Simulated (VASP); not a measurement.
# What goes wrong when the modes of KTaO3 are computed with a bad input, part 3 of 3

Some phonon runs on KTaO3 get a fault in the input on purpose. Which of them show, and how? The starting structure is a measured crystal structure from the Crystallography Open Database.

VASP 6.6.1.

Results so far: reference T1u (3) 556.7 cm⁻¹; finite displacements, else as the reference T1u (3) 557.3 cm⁻¹.

## Step 5: Modes with one-sided displacements

Level of this step: LDA; plane waves and PAW (Ta_pv, K_sv, O) (VASP).

A slip made on purpose: one-sided displacements. Against step 2 the input has IBRION = 6, NFREE = 1, POTIM = 0.015 and no LEPSILON (also changed: NELM and NSW).

INCAR

```
SYSTEM = KTaO3
PREC = Accurate
ENCUT = 520
EDIFF = 1E-08
NELM = 60
ISMEAR = 0
SIGMA = 0.03
LREAL = .FALSE.
ALGO = Normal
GGA = CA
NBANDS = 25
LORBIT = 11
LWAVE = .FALSE.
LCHARG = .FALSE.
KPAR = 4
IBRION = 6
NFREE = 1
POTIM = 0.015
NSW = 1
ISIF = 2
```

POSCAR

```
KTaO3
1.0
    3.9600151627      0.0000000000      0.0000000000
    0.0000000000      3.9600151627      0.0000000000
    0.0000000000      0.0000000000      3.9600151627
Ta K O
1 1 3
Direct
    0.0000000000      0.0000000000      0.0000000000
    0.5000000000      0.5000000000      0.5000000000
    0.0000000000      0.0000000000      0.5000000000
    0.0000000000      0.5000000000      0.0000000000
    0.5000000000      0.0000000000      0.0000000000
```

KPOINTS

```
Automatic mesh
0
Gamma
6 6 6
0 0 0
```

Potentials, in the order of the species: Ta_pv, K_sv and O (LDA family, release 64).

Command:

```sh
> mpirun -np 4 vasp_std
```

The program printed:

```text
[... set-up lines as in an earlier step ...]
 entering main loop
       N       E                     dE             d eps       ncg     rms          rms(c)
[... 15 cycles as in an earlier step ...]
   1 F= -.45057880E+02 E0= -.45057880E+02  d E =-.246717E-33
[...]
2 F= -.45057492E+02 E0= -.45057492E+02  d E =-.170877E-32
[...]
3 F= -.45057436E+02 E0= -.45057436E+02  d E =-.626032E-32
[...]
4 F= -.45057398E+02 E0= -.45057398E+02  d E =-.338343E-31
[...]
5 F= -.45056323E+02 E0= -.45056323E+02  d E =-.174464E-30
 Finite differences progress:
  Degree of freedom:   4/  4
  Displacement:        1/  1
  Total:               4/  4
```

The job ended after 33 s (4 MPI ranks of AMD EPYC 9R14 (Zen 4), shared host; peak memory 0.98 GiB; 2.1 min of CPU time).

OUTCAR, selected parts (step 5):

```text
  Total        0.0034891      0.0034891      0.0292078      0.0000000      0.0000000      0.0000000
  in kB        0.0900201      0.0900201      0.7535619      0.0000000      0.0000000      0.0000000
  external PRESSURE =       0.3112007 kB  Pullay stress =       0.0000000 kB

 POSITION                                       TOTAL-FORCE (eV/Angst)
 -----------------------------------------------------------------------------------
      0.00000      0.00000      0.00000        -0.000000      0.000000      0.036096
      1.98001      1.98001      1.98001         0.000000      0.000000      0.010991
      0.00000      0.00000      1.99501         0.000000      0.000000     -0.208097
      0.00000      1.98001      0.00000        -0.000000      0.000000      0.080505
      1.98001      0.00000      0.00000        -0.000000      0.000000      0.080505
 -----------------------------------------------------------------------------------
    total drift:                               -0.000012     -0.000000      0.000240

  FREE ENERGIE OF THE ION-ELECTRON SYSTEM (eV)
  ---------------------------------------------------
  free  energy   TOTEN  =       -45.0563230069 eV

  energy  without entropy=      -45.0563230069  energy(sigma->0) =      -45.05632301

[... 2 parts as in an earlier step ...]

[... 1 further part left out ...]
[key lines of the parts left out:]
E-fermi :   1.9117
```

With one-sided displacements the modes are T1u (3) 557.4, T2u 244.3, T1u (2) 182.1, T1u (1) 103.8 cm⁻¹; the largest shift is -0.2 cm⁻¹, in T2u, from finite displacements, else as the reference.

## Step 6: Modes with a cutoff far too low

A slip made on purpose: a cutoff far too low. Against step 2 the input has ENCUT = 220 (also changed: NELM).

INCAR

```
SYSTEM = KTaO3
PREC = Accurate
ENCUT = 220
EDIFF = 1E-08
NELM = 60
ISMEAR = 0
SIGMA = 0.03
LREAL = .FALSE.
ALGO = Normal
GGA = CA
NBANDS = 25
LORBIT = 11
LWAVE = .FALSE.
LCHARG = .FALSE.
KPAR = 4
IBRION = 8
LEPSILON = .TRUE.
ISIF = 2
```

POSCAR is that of step 5.

KPOINTS is that of step 5.

Command:

```sh
> mpirun -np 4 vasp_std
```

The program printed:

```text
[... set-up lines as in an earlier step ...]
 entering main loop
       N       E                     dE             d eps       ncg     rms          rms(c)
DAV:   1     0.168899228374E+03    0.16890E+03   -0.13150E+04  1096   0.809E+02
DAV:   2    -0.421022870476E+02   -0.21100E+03   -0.20745E+03  1175   0.286E+02
DAV:   3    -0.509438072220E+02   -0.88415E+01   -0.88139E+01  1592   0.577E+01
DAV:   4    -0.510725737743E+02   -0.12877E+00   -0.12865E+00  1412   0.523E+00
[...]
DAV:  13    -0.461970060126E+02    0.87225E-08   -0.79335E-07  1371   0.582E-03    0.304E-03
DAV:  14    -0.461970059600E+02    0.52652E-07   -0.39499E-07  1310   0.416E-03    0.626E-04
DAV:  15    -0.461970059576E+02    0.23210E-08   -0.43802E-08  1191   0.177E-03
   1 F= -.46197006E+02 E0= -.46197006E+02  d E =-.208652E-25
 Linear response reoptimize wavefunctions to high precision
DAV:   1    -0.461970059569E+02    0.73487E-09   -0.60000E-09  1102   0.603E-04
DAV:   2    -0.461970059570E+02   -0.69122E-10   -0.39298E-10   719   0.124E-04
 Linear response G [H, r] |phi>, progress :
  Direction:   1
[...]
RMM:  26    -0.350120266724E+00    0.96571E-08    0.49523E-07  7179   0.600E-04    0.519E-06
 first order change of Fermi-energy  -0.16654E-04
 force on displaced ion       3 direction 1 :  -6.717   0.000   0.000
 Born effective charge ion    3 direction 1 :  -1.431   0.000   0.000
 Linear response progress:
  Degree of freedom:   4/  4
       N       E                     dE             d eps       ncg     rms          rms(c)
RMM:   1    -0.357481779716E+00   -0.35748E+00    0.37926E-01  4068   0.231E+00
RMM:   2    -0.359246311590E+00   -0.17645E-02   -0.84315E-03  3281   0.389E-01    0.431E-01
RMM:   3    -0.359508906990E+00   -0.26260E-03   -0.21229E-03  3276   0.195E-01    0.234E-01
RMM:   4    -0.361365279652E+00   -0.18564E-02   -0.94763E-04  3349   0.138E-01    0.396E-02
[...]
RMM:  14    -0.361743673434E+00   -0.15993E-07    0.31490E-08  4573   0.634E-04    0.268E-06
RMM:  15    -0.361743690324E+00   -0.16890E-07    0.17501E-07  4475   0.623E-04    0.242E-06
RMM:  16    -0.361743695865E+00   -0.55414E-08    0.86029E-08  4256   0.615E-04    0.161E-06
 first order change of Fermi-energy  -0.89891E-03
 force on displaced ion       3 direction 3 :   0.000   0.000 -19.443
 Born effective charge ion    3 direction 3 :   0.000   0.000  -6.227
 Born effective charges drift removed
 Linear response finished
```

Run time: 68 s. Hardware: 4 MPI ranks; peak memory 0.78 GiB.

OUTCAR, selected parts (step 6):

```text
  Total      -44.6372065    -44.6372065    -44.6372065     -0.0000000     -0.0000000      0.0000000
  in kB    -1151.6408019  -1151.6408019  -1151.6408019     -0.0000000     -0.0000000      0.0000000
  external PRESSURE =   -1151.6408019 kB  Pullay stress =       0.0000000 kB

 POSITION                                       TOTAL-FORCE (eV/Angst)
 -----------------------------------------------------------------------------------
      0.00000      0.00000      0.00000         0.000000      0.000000      0.000000
      1.98001      1.98001      1.98001         0.000000      0.000000      0.000000
      0.00000      0.00000      1.98001         0.000000      0.000000      0.000000
      0.00000      1.98001      0.00000         0.000000      0.000000      0.000000
      1.98001      0.00000      0.00000         0.000000      0.000000      0.000000
 -----------------------------------------------------------------------------------
    total drift:                               -0.000000      0.000000     -0.000000

 MACROSCOPIC STATIC DIELECTRIC TENSOR (including local field effects in DFT)
 ------------------------------------------------------
           5.312229     0.000000    -0.000000
          -0.000000     5.312229    -0.000000
           0.000000     0.000000     5.312229
 ------------------------------------------------------

 MACROSCOPIC STATIC DIELECTRIC TENSOR IONIC CONTRIBUTION
 ------------------------------------------------------
          56.823897    -0.000000    -0.000000
          -0.000000    56.823897    -0.000000
          -0.000000    -0.000000    56.823897
 ------------------------------------------------------

[... 1 part as in an earlier step ...]

[... 1 further part left out ...]
```

With a cutoff far too low the modes are T1u (3) 654.2, T2u 320.0, T1u (2) 218.1, T1u (1) 151.2 cm⁻¹; the largest shift is +97.5 cm⁻¹, in T1u (3), from the reference.

## Step 7: Modes with a loose electronic threshold

A slip made on purpose: a loose electronic threshold. Against step 2 the input has EDIFF = 1E-04, IBRION = 6, NFREE = 2, POTIM = 0.015 and no LEPSILON (also changed: NELM and NSW).

INCAR

```
SYSTEM = KTaO3
PREC = Accurate
ENCUT = 520
EDIFF = 1E-04
NELM = 60
ISMEAR = 0
SIGMA = 0.03
LREAL = .FALSE.
ALGO = Normal
GGA = CA
NBANDS = 25
LORBIT = 11
LWAVE = .FALSE.
LCHARG = .FALSE.
KPAR = 4
IBRION = 6
NFREE = 2
POTIM = 0.015
NSW = 1
ISIF = 2
```

POSCAR is that of step 6.

KPOINTS is that of step 6.

Command:

```sh
> mpirun -np 4 vasp_std
```

The program printed:

```text
[... set-up lines as in an earlier step ...]
 entering main loop
       N       E                     dE             d eps       ncg     rms          rms(c)
[... 10 cycles as in an earlier step ...]
DAV:  11    -0.450578782299E+02    0.63686E-04   -0.78966E-04  1330   0.193E-01
   1 F= -.45057878E+02 E0= -.45057878E+02  d E =-.780829E-34
[... from here on, the cycles between the ionic steps are left out ...]
   2 F= -.45057501E+02 E0= -.45057501E+02  d E =-.148093E-33
   3 F= -.45057491E+02 E0= -.45057491E+02  d E =-.343347E-33
   4 F= -.45057436E+02 E0= -.45057436E+02  d E =-.776578E-33
   5 F= -.45057436E+02 E0= -.45057436E+02  d E =-.150024E-32
   6 F= -.45057452E+02 E0= -.45057452E+02  d E =-.305991E-32
   7 F= -.45057398E+02 E0= -.45057398E+02  d E =-.652937E-32
   8 F= -.45056341E+02 E0= -.45056341E+02  d E =-.143853E-31
   9 F= -.45056331E+02 E0= -.45056331E+02  d E =-.280392E-31
 Finite differences progress:
  Degree of freedom:   4/  4
  Displacement:        2/  2
  Total:               8/  8
```

Run time: 33 s. Hardware: 4 MPI ranks; peak memory 1.1 GiB; 2.2 min of CPU time.

Parts of OUTCAR (step 7):

```text
  Total        0.0063849      0.0063849      0.0350180      0.0000000      0.0000000     -0.0000000
  in kB        0.1647313      0.1647313      0.9034655      0.0000000      0.0000000     -0.0000000
  external PRESSURE =       0.4109760 kB  Pullay stress =       0.0000000 kB

 POSITION                                       TOTAL-FORCE (eV/Angst)
 -----------------------------------------------------------------------------------
      0.00000      0.00000      0.00000         0.000000      0.000000     -0.037643
      1.98001      1.98001      1.98001        -0.000000      0.000000     -0.011493
      0.00000      0.00000      1.96501        -0.000000      0.000000      0.213207
      0.00000      1.98001      0.00000         0.000000      0.000000     -0.082036
      1.98001      0.00000      0.00000         0.000000      0.000000     -0.082036
 -----------------------------------------------------------------------------------
    total drift:                               -0.009956     -0.000000      0.006450

  FREE ENERGIE OF THE ION-ELECTRON SYSTEM (eV)
  ---------------------------------------------------
  free  energy   TOTEN  =       -45.0563307589 eV

  energy  without entropy=      -45.0563307589  energy(sigma->0) =      -45.05633076

[... 2 parts as in an earlier step ...]

[... 1 further part left out ...]
[key lines of the parts left out:]
E-fermi :   1.9148
```

With a loose electronic threshold the modes are T1u (3) 567.1, T2u 262.2, T1u (2) 183.0, T1u (1) 115.5 cm⁻¹; the largest shift is +17.7 cm⁻¹, in T2u, from finite displacements, else as the reference.

## Step 8: All runs side by side

```csv
run,ended,T1u (3),T2u,T1u (2),T1u (1),method,core minutes
reference,converged,556.7,243.5,181.9,101.7,perturbation theory,16.0
"finite displacements, else as the reference",converged,557.3,244.5,182.0,103.9,finite displacements,4.07
perturbation theory asked for with a meta-GGA,stopped by VASP,-,-,-,-,perturbation theory,2.27
one-sided displacements,converged,557.4,244.3,182.1,103.8,finite displacements,2.2
a cutoff far too low,converged,654.2,320.0,218.1,151.2,perturbation theory,4.53
a loose electronic threshold,converged,567.1,262.2,183.0,115.5,finite displacements,2.2
```

Modes are in cm⁻¹, degenerate ones as one, matched between runs by symmetry and order. A number in brackets counts the listed modes of one symmetry from the lowest. The symmetry labels come from an automatic analysis and can be wrong where levels nearly coincide. Core minutes are wall time times ranks of the run shown, on a shared host.

## Step 9: Outcome

```json
{"T1u (3), reference": "556.7 cm⁻¹", "T1u (1), reference": "101.7 cm⁻¹", "T1u (3), finite displacements, else as the reference": "557.3 cm⁻¹", "T1u (1), finite displacements, else as the reference": "103.9 cm⁻¹", "T1u (3), one-sided displacements": "557.4 cm⁻¹", "T1u (1), one-sided displacements": "103.8 cm⁻¹", "T1u (3), a cutoff far too low": "654.2 cm⁻¹", "T1u (1), a cutoff far too low": "151.2 cm⁻¹", "T1u (3), a loose electronic threshold": "567.1 cm⁻¹", "T1u (1), a loose electronic threshold": "115.5 cm⁻¹", "run with perturbation theory asked for with a meta-GGA": "stopped by VASP"}
```

In words: VASP stopped by itself in the run with perturbation theory asked for with a meta-GGA. Finished, but with signs in the output that stand out against the reference: a cutoff far too low, with modes off by up to +98 cm⁻¹, in T1u (3) (signs: a pressure of -115.2 GPa on the undisplaced cell and a translation at -2 cm⁻¹ instead of zero); a loose electronic threshold, with modes off by up to +18 cm⁻¹, in T2u (signs: a translation at -5 cm⁻¹ instead of zero). Little came of one-sided displacements in this material. Runs with finite displacements are held against the sound run of that kind. The reference (perturbation theory) and the sound run with finite displacements differ by +2.2 cm⁻¹ in T1u (1) themselves, and which lies nearer isn't tested. The dielectric constants and Born charges in the logs aren't compared here; at a small gap they can be far off, and in a run without a gap they mean nothing. The frequencies are harmonic, and the splitting of polar modes by their long-range field is left out. Further runs on this material are not shown.

## Rerun: too coarse a k mesh for the modes

The input and log of the run discussed here aren't shown above.

The reference modes, of the phonon run of KTaO3 at LDA with ENCUT = 520, a 6×6×6 mesh, EDIFF = 1e-08 and a volume of 12.42 Å³ an atom, come from a 6×6×6 mesh. Force constants can need a much denser mesh than the energy does, above all for a soft mode, which is a small difference of large terms, or where a displacement moves states near the Fermi level. VASP doesn't warn of that.

Below, "first run" is the phonon run of KTaO3 at LDA with ENCUT = 520, a 6×6×6 mesh, EDIFF = 1e-08 and a volume of 12.42 Å³ an atom, whose input and log are not printed here. The reruns have denser meshes, and leave the response to a field out to save time. Changes from the first run's INCAR to the rerun's:

```diff
-KPAR = 4
+KPAR = 2
-LEPSILON = .TRUE.
```

The rerun's KPOINTS:

```
Automatic mesh
0
Gamma
14 14 14
0 0 0
```

KPAR sets how the ranks divide the work, and VASP may round the number of bands up to suit it. The runs side by side (optical modes are numbered from each first run's own lowest and followed by their patterns; imaginary ones are negative):

| run | k mesh | optical mode 1 (cm⁻¹) | optical mode 4 (cm⁻¹) | optical mode 7 (cm⁻¹) | wall time |
| --- | --- | --- | --- | --- | --- |
| first run | 6×6×6 | 101.7 | 181.9 | 243.5 | 4 min on 4 ranks |
| the same again | 6×6×6 | 101.7 | 181.8 | 243.5 | 4.8 min on 4 ranks |
| test | 8×8×8 | 108.9 | 182.2 | 245.8 | 3.4 min on 4 ranks |
| test | 10×10×10 | 109.7 | 182.5 | 246.0 | 7.3 min on 4 ranks |
| rerun | 14×14×14 | 109.7 | 182.2 | 246.1 | 7.8 min on 8 ranks |

The last three rows agree within 0.8 cm⁻¹, so the tabulated values have converged to about that. The first run was on 4 MPI ranks of AMD EPYC 9R14 (Zen 4), shared host. The later ones used another build of VASP 6.6.1, on AMD EPYC (Zen 3 and Zen 4) in virtual machines on shared hosts, so their times compare only roughly.

Optical mode 1 goes from 101.7 to 109.7 cm⁻¹ (+7.9 %). The rerun replaces the reference's values. Runs above that weren't repeated still carry their own mesh's error, and shouldn't be taken as converged.

[Lines on the potential files, build, host, timing and source positions are cut from VASP's logs without a mark.]

[Logs are printed without paths, hosts, clocks, repeated set-up lines and the standing remarks that a program may print on its own settings, such as how far it seeks lower states.]

[Hosts, paths, dates, database ids (printed as entryN), source tags and the programs' standing remarks are cut or masked in the printed files.]
